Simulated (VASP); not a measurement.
# ZrO2 (Fm-3m) in VASP: G0W0 quasiparticle levels with r2SCAN

Aim: the G0W0 quasiparticle levels of ZrO2 with r2SCAN.

All numbers are computed with VASP 6.6.1; they aren't measurements. Logs are shortened: lines on timing, memory, paths and dates and some standing lists are left out, and cuts for length are marked.

## 1. The cell of the first run

The structure is cubic, space group Fm-3m (No. 225). The conventional cell has a = 5.089 Å, b = 5.089 Å, c = 5.089 Å, α = 90.00°, β = 90.00°, γ = 90.00°. Within 2.9 Å of Zr (site symmetry m-3m) lie 8 O at 2.20 Å. Within 2.9 Å of O (site symmetry -43m) lie 4 Zr at 2.20 Å and 6 O at 2.54 Å.

## 2. G0W0 quasiparticle levels, r2SCAN

File POSCAR:

```
ZrO2
1.0
    0.0000000000      2.5447135875      2.5447135875
    2.5447135875      0.0000000000      2.5447135875
    2.5447135875      2.5447135875      0.0000000000
Zr O
1 2
Direct
    0.0000000000      0.0000000000      0.0000000000
    0.2500000000      0.2500000000      0.2500000000
    0.7500000000      0.7500000000      0.7500000000
```

File INCAR.step1:

```
SYSTEM = ZrO2
PREC = Accurate
ENCUT = 500
EDIFF = 1E-8
ISMEAR = 0
SIGMA = 0.01
LREAL = .False.
LASPH = .True.
NELM = 60
ALGO = Normal
LWAVE = .True.
LCHARG = .False.
METAGGA = R2SCAN
LMIXTAU = .True.
```

File INCAR.step2:

```
SYSTEM = ZrO2
PREC = Accurate
ENCUT = 500
EDIFF = 1E-8
ISMEAR = 0
SIGMA = 0.01
LREAL = .False.
LASPH = .True.
NELM = 1
ALGO = Exact
LWAVE = .True.
LCHARG = .False.
METAGGA = R2SCAN
LMIXTAU = .True.
NBANDS = 42
LOPTICS = .True.
ISTART = 1
```

File INCAR.step3:

```
SYSTEM = ZrO2
PREC = Accurate
ENCUT = 500
EDIFF = 1E-8
ISMEAR = 0
SIGMA = 0.01
LREAL = .False.
LASPH = .True.
ALGO = EVGW0
LWAVE = .False.
LCHARG = .False.
METAGGA = R2SCAN
LMIXTAU = .True.
NELMGW = 1
NBANDS = 42
ENCUTGW = 60
NOMEGA = 48
PRECFOCK = Fast
ISTART = 1
NBANDSGW = 20
```

File KPOINTS:

```
regular mesh
0
Gamma
  4 4 4
  0 0 0
```

Potentials or basis: VASP PAW PBE potentials, release 64 (Zr_sv_GW, O_GW).

Run with:

```sh
$ cat potpaw_PBE.64/Zr_sv_GW/POTCAR potpaw_PBE.64/O_GW/POTCAR > POTCAR
$ cp INCAR.step1 INCAR
$ mpirun -np 1 vasp_std > vasp.out
$ cp INCAR.step2 INCAR
$ mpirun -np 1 vasp_std > vasp.out
$ cp INCAR.step3 INCAR
$ mpirun -np 1 vasp_std > vasp.out
```

OUTCAR:

```text
SYSTEM = ZrO2
   PREC = Accurate
   ENCUT = 500
   EDIFF = 1E-8
   ISMEAR = 0
   LREAL = .False.
   LASPH = .True.
   METAGGA = R2SCAN
   NELMGW = 1
   ENCUTGW = 60
   PRECFOCK = Fast
   ISTART = 1

 ion  position               nearest neighbor table
   1  0.000  0.000  0.000-   3 2.20   3 2.20   3 2.20   2 2.20   3 2.20   2 2.20   2 2.20   2 2.20

   2  0.250  0.250  0.250-   1 2.20   1 2.20   1 2.20   1 2.20
   3  0.750  0.750  0.750-   1 2.20   1 2.20   1 2.20   1 2.20

  LATTYP: Found a face centered cubic cell.
 ALAT       =     5.0894271750

  Lattice vectors:

 A1 = (   0.0000000000,   2.5447135875,   2.5447135875)
 A2 = (   2.5447135875,   0.0000000000,   2.5447135875)
 A3 = (   2.5447135875,   2.5447135875,   0.0000000000)

Analysis of symmetry for initial positions (statically):
=====================================================================
 Subroutine PRICEL returns:
 Original cell was already a primitive cell.

 Routine SETGRP: Setting up the symmetry group for a
 face centered cubic supercell.

 Subroutine GETGRP returns: Found 48 space group operations
 (whereof 48 operations were pure point group operations)
 out of a pool of 48 trial point group operations.

The static configuration has the point symmetry O_h .

Analysis of symmetry for dynamics (positions and initial velocities):
=====================================================================
 Subroutine PRICEL returns:
 Original cell was already a primitive cell.

 Routine SETGRP: Setting up the symmetry group for a
 face centered cubic supercell.

 Subroutine GETGRP returns: Found 48 space group operations
 (whereof 48 operations were pure point group operations)
 out of a pool of 48 trial point group operations.

The dynamic configuration has the point symmetry O_h .

 Subroutine INISYM returns: Found 48 space group operations
 (whereof 48 operations are pure point group operations),
 and found     1 'primitive' translations

----------------------------------------------------------------------------------------

                                     Primitive cell

  volume of cell :      32.9569

  direct lattice vectors                    reciprocal lattice vectors
     0.000000000  2.544713587  2.544713587    -0.196485767  0.196485767  0.196485767
     2.544713587  0.000000000  2.544713587     0.196485767 -0.196485767  0.196485767
     2.544713587  2.544713587  0.000000000     0.196485767  0.196485767 -0.196485767

  length of vectors
     3.598768468  3.598768468  3.598768468     0.340323331  0.340323331  0.340323331

  position of ions in fractional coordinates (direct lattice)
     0.000000000  0.000000000  0.000000000
     0.250000000  0.250000000  0.250000000
     0.750000000  0.750000000  0.750000000

  ion indices of the primitive-cell ions
   primitive index   ion index
                 1           1
                 2           2
                 3           3

----------------------------------------------------------------------------------------

 KPOINTS: regular mesh

Automatic generation of k-mesh.
 Grid dimensions read from file:
 generate k-points for:    4    4    4

 Generating k-lattice:

  Cartesian coordinates                     Fractional coordinates (reciprocal lattice)
    -0.049121442  0.049121442  0.049121442     0.250000000  0.000000000  0.000000000
     0.049121442 -0.049121442  0.049121442     0.000000000  0.250000000  0.000000000
     0.049121442  0.049121442 -0.049121442     0.000000000  0.000000000  0.250000000

  Length of vectors
     0.085080833  0.085080833  0.085080833

  Shift w.r.t. Gamma in fractional coordinates (k-lattice)
     0.000000000  0.000000000  0.000000000

 Subroutine IBZKPT returns following result:
 ===========================================

 Found      8 irreducible k-points:

 Following reciprocal coordinates:
            Coordinates               Weight
  0.000000  0.000000  0.000000      1.000000
  0.250000  0.000000  0.000000      8.000000
  0.500000  0.000000  0.000000      4.000000
  0.250000  0.250000  0.000000      6.000000
  0.500000  0.250000  0.000000     24.000000
 -0.250000  0.250000  0.000000     12.000000
  0.500000  0.500000  0.000000      3.000000
 -0.250000  0.500000  0.250000      6.000000
   k-points           NKPTS =      8   k-points in BZ     NKDIM =     64   number of bands    NBANDS=     42
   number of dos      NEDOS =    301   number of ions     NIONS =      3
   total plane-waves  NPLWV =  21952
   dimension x,y,z NGX =    28 NGY =   28 NGZ =   28
   dimension x,y,z NGXF=    56 NGYF=   56 NGZF=   56
   ions per type =               1   2
   NGX,Y,Z   is equivalent  to a cutoff of  12.93, 12.93, 12.93 a.u.
   NGXF,Y,Z  is equivalent  to a cutoff of  25.87, 25.87, 25.87 a.u.
 SYSTEM =  ZrO2
   PREC   = accura    normal or accurate (medium, high low for compatibility)
   ISTART =      1    job   : 0-new  1-cont  2-samecut
   ICHARG =      0    charge: 1-file 2-atom 10-const
   ISPIN  =      1    spin polarized calculation?
   LNONCOLLINEAR =      F non collinear calculations
   LSORBIT =      F    spin-orbit coupling
   LASPH  =      T    aspherical Exc in radial PAW
   ENCUT  =  500.0 eV  36.75 Ry    6.06 a.u.   6.56  6.56  6.56*2*pi/ulx,y,z
   NELM   =     60;   NELMIN=  2; NELMDL=  0     # of ELM steps
   EDIFF  = 0.1E-07   stopping-criterion for ELM
   LREAL  =      F    real-space projection
   EDIFFG = 0.1E-06   stopping-criterion for IOM
   NSW    =      0    number of steps for IOM
   IBRION =     -1    ionic relax: 0-MD 1-quasi-New 2-CG
   NFREE  =      0    steps in history (QN), initial steepest desc. (CG)
   ISIF   =      0    stress and relaxation
   ISYM   =      3    0-nonsym 1-usesym 2-fastsym
   POTIM  = 0.5000    time-step for ionic-motion
   TEBEG  =    0.0;   TEEND  =   0.0 temperature during run
   PSTRESS=    0.0 pullay stress
   NELECT =      24.0000    total number of electrons
   NUPDOWN=      -1.0000    fix difference up-down
   EMIN   =  10.00;   EMAX   =-10.00  energy-range for DOS
   EFERMI =   0.00;   METHOD = LEGACY
   ISMEAR =     0;   SIGMA  =   0.01  broadening in eV -4-tet -1-fermi 0-gaus
   EFERMI_NEDOS =   21; number of points for ismear=-14 and -15
   IALGO  =     38    algorithm
   IMIX   =      4    mixing-type and parameters
     AMIX     =   0.40;   BMIX     =  1.00
     AMIX_MAG =   1.60;   BMIX_MAG =  1.00
  volume/ion in A,a.u.               =      10.99        74.13
  Fermi-wavevector in a.u.,A,eV,Ry     =   1.472865  2.783312 29.515553  2.169332
  Thomas-Fermi vector in A             =   2.587828
   LORBIT       =      0    0 simple, 1 ext, 2 COOP (PROOUT), +10 PAW based schemes
   METAGGA = R2SCAN    functional components
   LHFCALC =     T    Hartree Fock is set to
   PRECFOCK=fast      Normal, Fast or Accurate (Low or Medium for compatibility)
   ENCUT4O =  -1.0   cutoff for four orbital integrals eV
   NKREDX  =     1    reduce k-point grid by
   NKREDY  =     1    reduce k-point grid by
   NKREDZ  =     1    reduce k-point grid by
   AEXX    =    1.0000 exact exchange contribution
   HFSCREEN=    0.0000 screening length (either q_TF or 0.3 A-1)
   HFSCREENC=   0.0000 screening length for correlation (either q_TF or 0.3 A-1)
   ENCUTFOCK=  -1.0 apply spherical cutoff to Coloumb kernel
   IVDW    =     0    specifies the selected vdW correction
   LEPSILON=     F    determine dielectric tensor
   LRPA    =     F    only Hartree local field effects (RPA)
   LRPAFORCE           =     F    calculate RPA forces
   ENCUTGW             =  60.0    cutoff for response function in eV
   ENCUTGWSOFT         =  48.0    soft cutoff for Coulomb kernel in GW response function in eV
   ENCUTLF             =  -1.0    cutoff for local field effects
   NELMGW              =     1    number of iterations in solving QP/BSE equation
   NELMHF              =     1    number of iterations in the inner HF iteration
   NKREDLFX            =     1    NKREDLFY  =   1   NKREDLFZ  =   1
 non-spin polarized calculation
 Gauss-broadening in eV      SIGMA  =   0.01
  energy-cutoff  :      500.00
  volume of cell :       32.96
 maximum number of plane-waves:       869
 NGX is ok and might be reduce to    28
  NGX = 16; NGY = 16; NGZ = 16
   NGX = 13   NGY = 13   NGZ = 13
 maximum number of plane-waves:        43
 NGX is ok and might be reduce to    10

 QP shifts <psi_nk| G(iteration)W_0 |psi_nk>: iteration 1
 for sc-GW calculations column KS-energies equals QP-energies in previous step
 and V_xc(KS)=  KS-energies - (<T + V_ion + V_H > + <T+V_H+V_ion>^1  + <V_x>^1)

 k-point   1 :       0.0000    0.0000    0.0000
  band No.  KS-energies  QP-energies   sigma(KS)   V_xc(KS)     V^pw_x(r,r')   Z            occupation Imag(sigma)

      1     -42.7842     -43.8801     -23.8805     -22.2544     -34.2463       0.6740       2.0000       1.3081
      2     -19.8699     -20.6926     -21.4240     -20.3388     -27.6360       0.7581       2.0000       0.6044
      3     -19.8699     -20.6926     -21.4240     -20.3388     -27.6360       0.7581       2.0000       0.6044
      4     -19.8699     -20.6926     -21.4240     -20.3388     -27.6360       0.7581       2.0000       0.6044
      5     -12.3898     -13.3625     -21.8812     -20.5009     -30.7962       0.7047       2.0000       1.3117
      6      -9.8628     -10.9600     -23.7550     -22.2844     -32.1288       0.7461       2.0000       1.1322
[... 12 lines left out ...]
     19      22.0465      22.7570      -8.8847      -9.7376      -4.2637       0.8330       0.0000      -0.4017
     20      22.0465      22.7570      -8.8847      -9.7376      -4.2637       0.8330       0.0000      -0.4017

 k-point   2 :       0.2500    0.0000    0.0000
  band No.  KS-energies  QP-energies   sigma(KS)   V_xc(KS)     V^pw_x(r,r')   Z            occupation Imag(sigma)

      1     -42.7579     -43.8538     -23.8875     -22.2677     -34.2482       0.6766       2.0000       1.2931
      2     -20.2564     -21.0385     -21.1672     -20.1155     -27.8041       0.7436       2.0000       0.7979
      3     -19.9053     -20.7337     -21.4075     -20.3140     -27.6455       0.7575       2.0000       0.6219
      4     -19.9053     -20.7337     -21.4075     -20.3140     -27.6455       0.7575       2.0000       0.6219
      5     -11.6922     -12.7059     -22.3326     -20.9278     -30.8888       0.7216       2.0000       1.2324
      6     -10.2825     -11.3552     -23.3744     -21.9308     -31.7571       0.7430       2.0000       1.1506
[... 12 lines left out ...]
     19      21.1013      21.9587     -10.3979     -11.4366      -5.6430       0.8254       0.0000      -0.4273
     20      23.9576      24.7429      -9.3172     -10.2573      -4.4212       0.8354       0.0000      -0.5511

 k-point   3 :       0.5000    0.0000    0.0000
  band No.  KS-energies  QP-energies   sigma(KS)   V_xc(KS)     V^pw_x(r,r')   Z            occupation Imag(sigma)

      1     -42.7331     -43.8328     -23.8932     -22.2837     -34.2505       0.6833       2.0000       1.2786
      2     -20.5948     -21.3495     -20.9623     -19.9394     -27.9243       0.7378       2.0000       0.9554
      3     -19.9408     -20.7732     -21.3918     -20.2901     -27.6567       0.7557       2.0000       0.6401
      4     -19.9408     -20.7732     -21.3918     -20.2901     -27.6567       0.7557       2.0000       0.6401
      5     -11.4411     -12.4483     -22.5213     -21.1237     -31.2410       0.7207       2.0000       1.2647
      6     -10.1649     -11.2279     -23.4066     -21.9886     -31.3675       0.7496       2.0000       1.0703
[... 12 lines left out ...]
     19      21.9373      23.1389     -12.3686     -13.8360      -7.4576       0.8188       0.0000      -0.5032
     20      27.1390      28.2755     -10.6188     -11.9863      -5.5422       0.8311       0.0000      -0.6355
[... 73 lines left out ...]
 k-point   7 :       0.5000    0.5000    0.0000
  band No.  KS-energies  QP-energies   sigma(KS)   V_xc(KS)     V^pw_x(r,r')   Z            occupation Imag(sigma)

      1     -42.7178     -43.8254     -23.8955     -22.2958     -34.2514       0.6924       2.0000       1.2690
      2     -20.6634     -21.3805     -20.9296     -19.9578     -28.0069       0.7379       2.0000       0.9898
      3     -20.0455     -20.8871     -21.3309     -20.2063     -27.6695       0.7483       2.0000       0.6909
      4     -20.0455     -20.8871     -21.3309     -20.2063     -27.6695       0.7483       2.0000       0.6909
      5     -11.0643     -12.0740     -22.8118     -21.4116     -31.4610       0.7211       2.0000       1.2352
      6     -10.2378     -11.2907     -23.3370     -21.9385     -31.1890       0.7529       2.0000       1.0542
[... 12 lines left out ...]
     19      21.2063      21.9481     -10.4313     -11.3314      -5.6728       0.8241       0.0000      -0.3913
     20      24.3291      25.6860     -12.3772     -14.0352      -7.1825       0.8184       0.0000      -0.7084

 k-point   8 :      -0.2500    0.5000    0.2500
  band No.  KS-energies  QP-energies   sigma(KS)   V_xc(KS)     V^pw_x(r,r')   Z            occupation Imag(sigma)

      1     -42.7177     -43.8290     -23.8954     -22.2960     -34.2518       0.6948       2.0000       1.2691
      2     -20.3688     -21.1416     -21.1113     -20.0708     -27.8566       0.7428       2.0000       0.8490
      3     -20.3688     -21.1416     -21.1113     -20.0708     -27.8566       0.7428       2.0000       0.8490
      4     -20.0494     -20.8911     -21.3266     -20.1997     -27.6636       0.7469       2.0000       0.6907
      5     -10.6326     -11.6721     -23.0964     -21.6908     -31.3101       0.7396       2.0000       1.1343
      6     -10.6326     -11.6721     -23.0964     -21.6908     -31.3101       0.7396       2.0000       1.1343
[... 12 lines left out ...]
     19      23.7669      24.7521     -11.0407     -12.2439      -5.8759       0.8188       0.0000      -0.6331
     20      23.7669      24.7521     -11.0407     -12.2439      -5.8759       0.8188       0.0000      -0.6331
```

Run time: 2.1 min. Hardware: 1 thread of AMD EPYC 9R45 (Zen 5), shared host; peak memory 0.27 GiB.

Results:

```
Band gap on the k mesh, mean-field level : 3.88 eV, indirect (least direct gap 4.29 eV)
Quasiparticle gap                        : 4.97 eV
Least direct quasiparticle gap           : 5.35 eV
```

Caveat: the k points lie up to 0.53 Å⁻¹ apart; screening cutoff and mesh are small and nothing is extrapolated, so the quasiparticle values aren't converged.

Refining the calculation:

A setting needs another look in the VASP run above. The frequency grid, with NOMEGA = 48 and OMEGAMAX left to VASP, is too coarse. By default VASP stretches the grid to reach the deepest valence level, and Zr_sv_GW holds deep semicore states, so few points are left for the transitions near the gap.

So the calculation was run again with these lines in the INCAR, and nothing else changed:

```
NOMEGA = 96
OMEGAMAX = 30
```

A third run, with NOMEGA = 192, tests whether that is enough.

|  | first run | second run | third run |
| --- | --- | --- | --- |
| quasiparticle gap (eV) | 4.97 | 4.91 | 4.89 |
| least direct quasiparticle gap (eV) | 5.35 | 5.30 | 5.27 |

The coarse grid made the gap 0.06 eV wider than the second run's. Refining further moves it by only 0.02 eV, so about 4.89 eV is the value to keep from these settings. The k mesh, the bands and the response cutoff are unchanged, so this says nothing about their convergence.

All runs used VASP 6.6.1, the later ones in a build with local bug fixes that don't change this comparison. The second took 116 s on one core of an Intel Xeon 6975P-C, on a shared host.
